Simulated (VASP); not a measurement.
# WSe2: quasiparticle gap under strain, part 4 of 5 (continued)

How does the quasiparticle gap of WSe2 follow strain, and does the starting functional get the slope right? The cell has space group P6_3/mmc. The start is a cell from a database of measured crystal structures.

VASP 6.6.1, plane waves and PAW; the level of theory is named at each step.

So far, quasiparticle gap on the mesh (eV): step 5 (G0W0) 1.39. Also gap on the k-mesh (eV): step 4 (empty bands) 0.963; step 6 (ground state of a strained cell, scale 0.94) 0.916.

The database entry behind the starting cell differs from later determinations by our own check (a about 0.2 % long), so it need not match the best structure at ambient conditions.

**9. Ground state of a strained cell, scale 0.97**

This step: PBE, no spin polarisation; plane waves and PAW (W_sv_GW, Se_GW) (VASP 6.6.1).

The volume is scaled by 0.97, at the same cutoff, mesh and band count, and the chain is run again.

Contents of INCAR:

```
SYSTEM = WSe2
PREC = Accurate
ENCUT = 340
EDIFF = 1E-08
NELM = 100
ISMEAR = 0
SIGMA = 0.01
LREAL = .FALSE.
ALGO = Normal
GGA = PE
NBANDS = 32
LASPH = .TRUE.
LORBIT = 11
LWAVE = .TRUE.
LCHARG = .FALSE.
KPAR = 4
```

Edit POSCAR of step 8 so:

```diff
@@ -2,5 +2,5 @@
 1.0
-    3.2228382977      0.0000000000      0.0000000000
-   -1.6114191488      2.7910598381      0.0000000000
-    0.0000000000      0.0000000000     12.7052318300
+    3.2567654045      0.0000000000      0.0000000000
+   -1.6283827023      2.8204415745      0.0000000000
+    0.0000000000      0.0000000000     12.8389809413
 W Se
```

KPOINTS is that of step 8.

On the command line:

```console
> mpirun -np 8 vasp_std
```

Output:

```text
[... set-up lines as in an earlier step ...]
 entering main loop
       N       E                     dE             d eps       ncg     rms          rms(c)
DAV:   1     0.377687738723E+03    0.37769E+03   -0.23286E+04   512   0.108E+03
DAV:   2    -0.230532494560E+02   -0.40074E+03   -0.39405E+03   576   0.317E+02
DAV:   3    -0.504890974884E+02   -0.27436E+02   -0.27305E+02   560   0.847E+01
DAV:   4    -0.511957746332E+02   -0.70668E+00   -0.70558E+00   592   0.137E+01
[...]
DAV:  20    -0.470872190185E+02    0.32851E-07   -0.19843E-08   456   0.493E-04    0.147E-03
DAV:  21    -0.470872189775E+02    0.40936E-07   -0.87825E-09   368   0.451E-04    0.915E-04
DAV:  22    -0.470872189793E+02   -0.18235E-08   -0.26117E-09   352   0.220E-04
   1 F= -.47087219E+02 E0= -.47087219E+02  d E =0.000000E+00
 writing wavefunctions
```

Wall time 14 s (8 MPI ranks); peak memory 1.3 GiB; 84 s of CPU time.

OUTCAR, selected parts (step 9):

```text
  Total        4.4048639      4.4048639      5.7640440     -0.0000000      0.0000000     -0.0000000
  in kB       59.8423914     59.8423914     78.3075675     -0.0000000      0.0000000     -0.0000000
  external PRESSURE =      65.9974501 kB  Pullay stress =       0.0000000 kB

 POSITION                                       TOTAL-FORCE (eV/Angst)
 -----------------------------------------------------------------------------------
     -0.00000      1.88029      3.20975         0.000000     -0.000000      0.000000
      1.62838      0.94015      9.62924         0.000000      0.000000      0.000000
     -0.00000      1.88029      7.96611         0.000000      0.000000     -0.560043
      1.62838      0.94015      1.54662         0.000000     -0.000000     -0.560043
     -0.00000      1.88029     11.29236        -0.000000     -0.000000      0.560043
      1.62838      0.94015      4.87287        -0.000000     -0.000000      0.560043
 -----------------------------------------------------------------------------------
    total drift:                                0.000000     -0.000000      0.000000

  FREE ENERGIE OF THE ION-ELECTRON SYSTEM (eV)
  ---------------------------------------------------
  free  energy   TOTEN  =       -47.0872189793 eV

  energy  without entropy=      -47.0872189793  energy(sigma->0) =      -47.08721898

[... 1 part as in an earlier step ...]

[... 2 further parts left out ...]
[key lines of the parts left out:]
E-fermi :   7.1671
```

The run ends at a pressure of 6.60 GPa, with forces up to 0.56 eV/Å.

**10. Empty bands, scale 0.97**

The empty bands are made again, for the run that follows.

Contents of INCAR:

```
SYSTEM = WSe2
PREC = Accurate
ENCUT = 340
ISMEAR = 0
SIGMA = 0.01
LREAL = .FALSE.
GGA = PE
NBANDS = 368
LASPH = .TRUE.
ALGO = Exact
NELM = 1
LWAVE = .TRUE.
LCHARG = .FALSE.
LOPTICS = .TRUE.
NEDOS = 1000
CSHIFT = 0.1
```

POSCAR is that of step 9.

KPOINTS is that of step 9.

On the command line:

```console
> mpirun -np 8 vasp_std
```

Output:

```text
[... set-up lines as in an earlier step ...]
 entering main loop
       N       E                     dE             d eps       ncg     rms          rms(c)
DIA:   1    -0.470872189850E+02   -0.47087E+02    0.00000E+00     0   0.000E+00
   1 F= -.47087219E+02 E0= -.47087219E+02  d E =-.109008E-50
 writing wavefunctions
 optical routines
 imaginary and real dielectric function
 recalculating local potential from charge density
 direction            1
 direction            2
 direction            3
```

It took 26 s on 8 MPI ranks; peak memory 1.7 GiB; 2.7 min of CPU time.

Parts of OUTCAR (step 10):

```text
  Total        4.4047842      4.4047842      5.7639567     -0.0000000      0.0000000      0.0000000
  in kB       59.8413087     59.8413087     78.3063810     -0.0000000      0.0000000      0.0000000
  external PRESSURE =      65.9963328 kB  Pullay stress =       0.0000000 kB

 POSITION                                       TOTAL-FORCE (eV/Angst)
 -----------------------------------------------------------------------------------
     -0.00000      1.88029      3.20975        -0.000000     -0.000000      0.000000
      1.62838      0.94015      9.62924        -0.000000      0.000000      0.000000
     -0.00000      1.88029      7.96611         0.000000     -0.000000     -0.560040
      1.62838      0.94015      1.54662         0.000000      0.000000     -0.560040
     -0.00000      1.88029     11.29236        -0.000000     -0.000000      0.560040
      1.62838      0.94015      4.87287         0.000000      0.000000      0.560040
 -----------------------------------------------------------------------------------
    total drift:                                0.000000     -0.000000      0.000000

  FREE ENERGIE OF THE ION-ELECTRON SYSTEM (eV)
  ---------------------------------------------------
  free  energy   TOTEN  =       -47.0872189850 eV

  energy  without entropy=      -47.0872189850  energy(sigma->0) =      -47.08721898

[... 2 parts as in an earlier step ...]

[... 1 further part left out ...]
[key lines of the parts left out:]
E-fermi :   7.0637
```

**11. G0W0, scale 0.97**

This step: G0W0 on PBE, no spin polarisation; plane waves and PAW (W_sv_GW, Se_GW) (VASP 6.6.1).

Contents of INCAR:

```
SYSTEM = WSe2
PREC = Accurate
ENCUT = 340
ISMEAR = 0
SIGMA = 0.01
LREAL = .FALSE.
GGA = PE
NBANDS = 368
LASPH = .TRUE.
ALGO = EVGW0
NELMGW = 1
ENCUTGW = 120
NOMEGA = 48
PRECFOCK = Fast
NBANDSGW = 40
LWAVE = .FALSE.
LCHARG = .FALSE.
```

POSCAR is that of step 10.

KPOINTS is that of step 10.

On the command line:

```console
> mpirun -np 8 vasp_std
```

Output:

```text
[banner, memory and clock lines left out]
running    8 mpi-ranks, on    1 nodes
[...]
[... a notice as in an earlier step ...]

 [... a notice as in an earlier step ...]

 LDA part: xc-table for (Slater+PW92), standard interpolation
 found WAVECAR, reading the header
 POSCAR, INCAR and KPOINTS ok, starting setup
[...]
reading WAVECAR
 the WAVECAR file was read successfully
 initial charge from wavefunction
 available memory per node:     67.59 GB, setting MAXMEM to     69208

 The Fermi energy was updated, please check that it is located mid-gap
 values below the HOMO (VB) or above the LUMO (CB) will cause erroneous energies
 E-fermi :   7.4303

 calculate exact exchange contribution
 the WAVEDER file was read successfully
 [... a notice as in an earlier step ...]

energies w=
    0.000    0.000    1.115    0.000    2.225    0.000    3.326    0.000
    4.414    0.000    5.486    0.000    6.541    0.000    7.577    0.000
    8.593    0.000    9.590    0.000   10.570    0.000   11.533    0.000
[...]
total number of BLAS operations       2100.57 Gflops
NQ=   3    0.3333    0.0000    0.0000,
|.........|.........|.........|.........|.........|.........|.........|.........
 performed       3892000 updates of chi_q(r,r)
 total number of BLAS operations       3653.84 Gflops
NQ=   4    0.5000   -0.0000    0.0000,
|.........|.........|.........|.........|.........|.........|.........|.........
 performed       5032000 updates of chi_q(r,r)
 total number of BLAS operations       4810.39 Gflops
NQ=   5    0.1667    0.1667    0.0000,
|.........|.........|.........|.........|.........|.........|.........|.........
 performed       6555000 updates of chi_q(r,r)
 total number of BLAS operations       6277.86 Gflops
NQ=   6    0.3333    0.1667    0.0000,
|.........|.........|.........|.........|.........|.........|.........|.........
 performed       8255000 updates of chi_q(r,r)
 total number of BLAS operations       8040.48 Gflops
NQ=   7    0.3333    0.3333    0.0000,
|.........|.........|.........|.........|.........|.........|.........|.........
 performed       9248000 updates of chi_q(r,r)
 total number of BLAS operations       9053.45 Gflops
 resolving degeneracies of screened two electron integrals

 calculate QP shifts <psi_nk| G(iteration)W_0 |psi_nk>: iteration 1
 entering main loop
```

The job ended after 4.3 min (8 MPI ranks; peak memory 2.5 GiB; 27 min of CPU time).

OUTCAR, selected parts (step 11):

```text
 QP shifts <psi_nk| G(iteration)W_0 |psi_nk>: iteration 1
 for sc-GW calculations column KS-energies equals QP-energies in previous step
 and V_xc(KS)=  KS-energies - (<T + V_ion + V_H > + <T+V_H+V_ion>^1  + <V_x>^1)
 k-point   1 :       0.0000    0.0000    0.0000
  band No.  KS-energies  QP-energies   sigma(KS)   V_xc(KS)     V^pw_x(r,r')   Z            occupation Imag(sigma)
    ...
     23       5.4351       5.1396     -15.2025     -14.8220     -16.4057       0.7766       2.0000       0.2472
     24       5.7395       5.4589     -14.1391     -13.7764     -15.1327       0.7736       2.0000       0.2417
     25       5.8985       5.3479     -13.4145     -12.7129     -15.0154       0.7849       2.0000       0.2723
     26       6.9595       6.8127     -15.0394     -14.8500     -15.4800       0.7749       2.0000       0.1549
     27       9.6737      10.0791     -13.5955     -14.1158      -9.7891       0.7793       0.0000      -0.3236
     28       9.6737      10.0791     -13.5955     -14.1158      -9.7891       0.7793       0.0000      -0.3236
     29       9.7272      10.1238     -13.5043     -14.0126      -9.6664       0.7803       0.0000      -0.3278
     30       9.7272      10.1238     -13.5043     -14.0126      -9.6664       0.7803       0.0000      -0.3278
    ...

[... 2 parts as in an earlier step ...]

[... 1 further part left out ...]
[key lines of the parts left out:]
E-fermi :   7.4303
```

The gap is now 1.361 eV, -26 meV against the unstrained cell. Spin-orbit coupling is left out. VASP warns that the automatic setting of its frequency mesh failed and advises more k points, so the value is in doubt.

**12. Ground state of a strained cell, scale 1.03**

This step: PBE, no spin polarisation; plane waves and PAW (W_sv_GW, Se_GW) (VASP 6.6.1).

The volume is scaled by 1.03, at the same cutoff, mesh and band count, and the chain is run again.

Contents of INCAR:

```
SYSTEM = WSe2
PREC = Accurate
ENCUT = 340
EDIFF = 1E-08
NELM = 100
ISMEAR = 0
SIGMA = 0.01
LREAL = .FALSE.
ALGO = Normal
GGA = PE
NBANDS = 32
LASPH = .TRUE.
LORBIT = 11
LWAVE = .TRUE.
LCHARG = .FALSE.
KPAR = 4
```

Edit POSCAR of step 11 so:

```diff
@@ -2,5 +2,5 @@
 1.0
-    3.2567654045      0.0000000000      0.0000000000
-   -1.6283827023      2.8204415745      0.0000000000
-    0.0000000000      0.0000000000     12.8389809413
+    3.3225763760      0.0000000000      0.0000000000
+   -1.6612881880      2.8774355477      0.0000000000
+    0.0000000000      0.0000000000     13.0984241936
 W Se
```

KPOINTS is that of step 11.

On the command line:

```console
> mpirun -np 8 vasp_std
```

Output:

```text
[... set-up lines as in an earlier step ...]
 entering main loop
       N       E                     dE             d eps       ncg     rms          rms(c)
DAV:   1     0.356498638704E+03    0.35650E+03   -0.23467E+04   552   0.107E+03
DAV:   2    -0.264786203211E+02   -0.38298E+03   -0.37761E+03   608   0.306E+02
DAV:   3    -0.512967188131E+02   -0.24818E+02   -0.24712E+02   560   0.794E+01
DAV:   4    -0.519095793014E+02   -0.61286E+00   -0.61194E+00   624   0.128E+01
[...]
DAV:  20    -0.472500916248E+02    0.10886E-07   -0.34340E-08   496   0.677E-04    0.170E-03
DAV:  21    -0.472500915923E+02    0.32529E-07   -0.83855E-09   344   0.425E-04    0.159E-04
DAV:  22    -0.472500915931E+02   -0.77034E-09   -0.19553E-09   328   0.203E-04
   1 F= -.47250092E+02 E0= -.47250092E+02  d E =-.441287E-45
 writing wavefunctions
```

The job ended after 14 s (8 MPI ranks; peak memory 1.3 GiB; 88 s of CPU time).

From OUTCAR (step 12):

```text
  Total       -1.7645313     -1.7645313     -1.5935450      0.0000000     -0.0000000     -0.0000000
  in kB      -22.5756535    -22.5756535    -20.3880314      0.0000000     -0.0000000     -0.0000000
  external PRESSURE =     -21.8464461 kB  Pullay stress =       0.0000000 kB

 POSITION                                       TOTAL-FORCE (eV/Angst)
 -----------------------------------------------------------------------------------
     -0.00000      1.91829      3.27461         0.000000     -0.000000     -0.000000
      1.66129      0.95915      9.82382        -0.000000     -0.000000     -0.000000
     -0.00000      1.91829      8.12709        -0.000000      0.000000      0.423459
      1.66129      0.95915      1.57788         0.000000      0.000000      0.423459
     -0.00000      1.91829     11.52055        -0.000000     -0.000000     -0.423459
      1.66129      0.95915      4.97133         0.000000      0.000000     -0.423459
 -----------------------------------------------------------------------------------
    total drift:                               -0.000000      0.000000     -0.000000

  FREE ENERGIE OF THE ION-ELECTRON SYSTEM (eV)
  ---------------------------------------------------
  free  energy   TOTEN  =       -47.2500915931 eV

  energy  without entropy=      -47.2500915931  energy(sigma->0) =      -47.25009159

[... 1 part as in an earlier step ...]

[... 2 further parts left out ...]
[key lines of the parts left out:]
E-fermi :   6.3097
```

The run ends at a pressure of -2.18 GPa, with forces up to 0.42 eV/Å.

**13. Empty bands, scale 1.03**

The empty bands are made again, for the run that follows.

Contents of INCAR:

```
SYSTEM = WSe2
PREC = Accurate
ENCUT = 340
ISMEAR = 0
SIGMA = 0.01
LREAL = .FALSE.
GGA = PE
NBANDS = 368
LASPH = .TRUE.
ALGO = Exact
NELM = 1
LWAVE = .TRUE.
LCHARG = .FALSE.
LOPTICS = .TRUE.
NEDOS = 1000
CSHIFT = 0.1
```

POSCAR is that of step 12.

KPOINTS is that of step 12.

On the command line:

```console
> mpirun -np 8 vasp_std
```

Output:

```text
[... set-up lines as in an earlier step ...]
 entering main loop
       N       E                     dE             d eps       ncg     rms          rms(c)
DIA:   1    -0.472500916120E+02   -0.47250E+02    0.00000E+00     0   0.000E+00
   1 F= -.47250092E+02 E0= -.47250092E+02  d E =-.402715-148
 writing wavefunctions
 optical routines
 imaginary and real dielectric function
 recalculating local potential from charge density
 direction            1
 direction            2
 direction            3
```

The job ended after 23 s (8 MPI ranks; peak memory 1.7 GiB; 2.4 min of CPU time).

Parts of OUTCAR (step 13):

```text
  Total       -1.7649260     -1.7649260     -1.5945839     -0.0000000      0.0000000      0.0000000
  in kB      -22.5807022    -22.5807022    -20.4013229     -0.0000000      0.0000000      0.0000000
  external PRESSURE =     -21.8542424 kB  Pullay stress =       0.0000000 kB

 POSITION                                       TOTAL-FORCE (eV/Angst)
 -----------------------------------------------------------------------------------
     -0.00000      1.91829      3.27461         0.000000      0.000000      0.000000
      1.66129      0.95915      9.82382        -0.000000     -0.000000      0.000000
     -0.00000      1.91829      8.12709         0.000000     -0.000000      0.423450
      1.66129      0.95915      1.57788         0.000000      0.000000      0.423450
     -0.00000      1.91829     11.52055         0.000000     -0.000000     -0.423450
      1.66129      0.95915      4.97133         0.000000     -0.000000     -0.423450
 -----------------------------------------------------------------------------------
    total drift:                               -0.000000      0.000000     -0.000000

  FREE ENERGIE OF THE ION-ELECTRON SYSTEM (eV)
  ---------------------------------------------------
  free  energy   TOTEN  =       -47.2500916120 eV

  energy  without entropy=      -47.2500916120  energy(sigma->0) =      -47.25009161

[... 2 parts as in an earlier step ...]

[... 1 further part left out ...]
[key lines of the parts left out:]
E-fermi :   6.3944
```

**Rerun on a finer frequency grid**

The main run discussed here is shown in an earlier part, not in this one. Step 8, named below, is in an earlier part.

Before these numbers are used, one warning in the log of the run of G0W0 on PBE for WSe2 with 368 bands and a gap of 1.387 eV needs an answer:

```text
|     Automatic setting of frequency mesh for GW failed. Frequency mesh       |
|     properly not suitable for determining QP energies. Consider             |
|     increasing number of kpoints.                                           |
```

With NOMEGA = 48 and the range left to VASP, the grid reaches 415 eV, and near 10 eV its points lie 0.98 eV apart. Its first step, 1.11 eV, is too large beside a starting gap of 0.96 eV. The warning suggests more k points, but the grid itself can be refined on the same mesh. A coarse grid also brings a wide broadening, because the default CSHIFT goes as OMEGAMAX/NOMEGA, and that shifts the quasiparticle levels.

The rerun takes more frequencies, sets the end of the grid's dense part (OMEGAMAX), and fixes CSHIFT so that grid and broadening can be tested one at a time. After a fresh ground state and empty bands, the GW step runs with these changes:

```diff
-NOMEGA = 48
+NOMEGA = 384
+MAXMEM = 1400
+OMEGAMAX = 30
+CSHIFT = 0.2
```

MAXMEM only caps each rank's memory. The series that tests it:

| run | NOMEGA | OMEGAMAX (eV) | CSHIFT (eV) | spacing near 10 eV (eV) | grid warning | gap (eV) | wall time |
| --- | --- | --- | --- | --- | --- | --- | --- |
| first run | 48 | default | default | 0.98 | yes | 1.387 | 4.5 min |
| the same again | 48 | default | default | 0.98 | yes | 1.387 | 11 min |
| test | 192 | 30 | 0.4 | 0.31 | no | 1.240 | 7.1 min |
| test | 192 | 30 | 0.2 | 0.31 | no | 1.232 | 6 min |
| rerun | 384 | 30 | 0.2 | 0.15 | no | 1.228 | 7.3 min |

Doubling the grid from 192 to 384 points moves the gap by 3 meV, and the warning is gone. Halving the broadening from 0.4 to 0.2 eV moves it by 9 meV. That leaves about 0.02 eV of doubt from the frequency integration. Differences are taken before rounding. The first run was on 8 MPI ranks of Intel Xeon Platinum 8259CL at 2.50GHz (Skylake/Cascade Lake), shared host. The new runs used another build of VASP 6.6.1, on 8 MPI ranks of AMD EPYC (Zen 3) in a virtual machine, shared host.

Each of these GW runs was repeated in this way:

| run | first gap (eV) | rerun (eV) | change (eV) | NOMEGA | last doubling (eV) | wall time, on various hosts |
| --- | --- | --- | --- | --- | --- | --- |
| G0W0 on PBE, first cell vector 3.290 Å, third cell vector 12.970 Å | 1.387 | 1.228 | -0.159 | 48 → 384 | -0.003 | 4.5 min (8 ranks) → 7.3 min (8 ranks) |
| G0W0 on PBE, first cell vector 3.223 Å, third cell vector 12.705 Å (step 8) | 1.330 | 1.184 | -0.146 | 48 → 384 | -0.002 | 3.9 min (8 ranks) → 3.2 min (8 ranks) |
| G0W0 on PBE, first cell vector 3.257 Å, third cell vector 12.839 Å (step 11) | 1.361 | 1.209 | -0.152 | 48 → 384 | -0.002 | 4.3 min (8 ranks) → 5.8 min (8 ranks) |

The coarse grids put every gap too high, by 0.15 to 0.16 eV. The reruns' values replace them. Differences between these gaps change by up to 0.013 eV. Anything else that rests on VASP's first quasiparticle levels still carries the first grid's error. The reruns keep the bands, response cutoff and k mesh of the first, so they say nothing about convergence in those.

(Continued in part 5 of 5.)

[Lines on the potential files, build, host, timing and source positions are cut from VASP's logs without a mark.]

[Logs are printed without paths, hosts, clocks, repeated set-up lines and the standing remarks that a program may print on its own settings, such as how far it seeks lower states.]

[Hosts, paths, dates, database ids (printed as entryN), source tags and the programs' standing remarks are cut or masked in the printed files.]

[Pressures printed for these runs are not shown converged in the cutoff: they can be off by several GPa and have the wrong sign.]

[In band tables of VASP the shares of atoms and orbitals are scaled to a sum of 1 inside the atoms' spheres.]
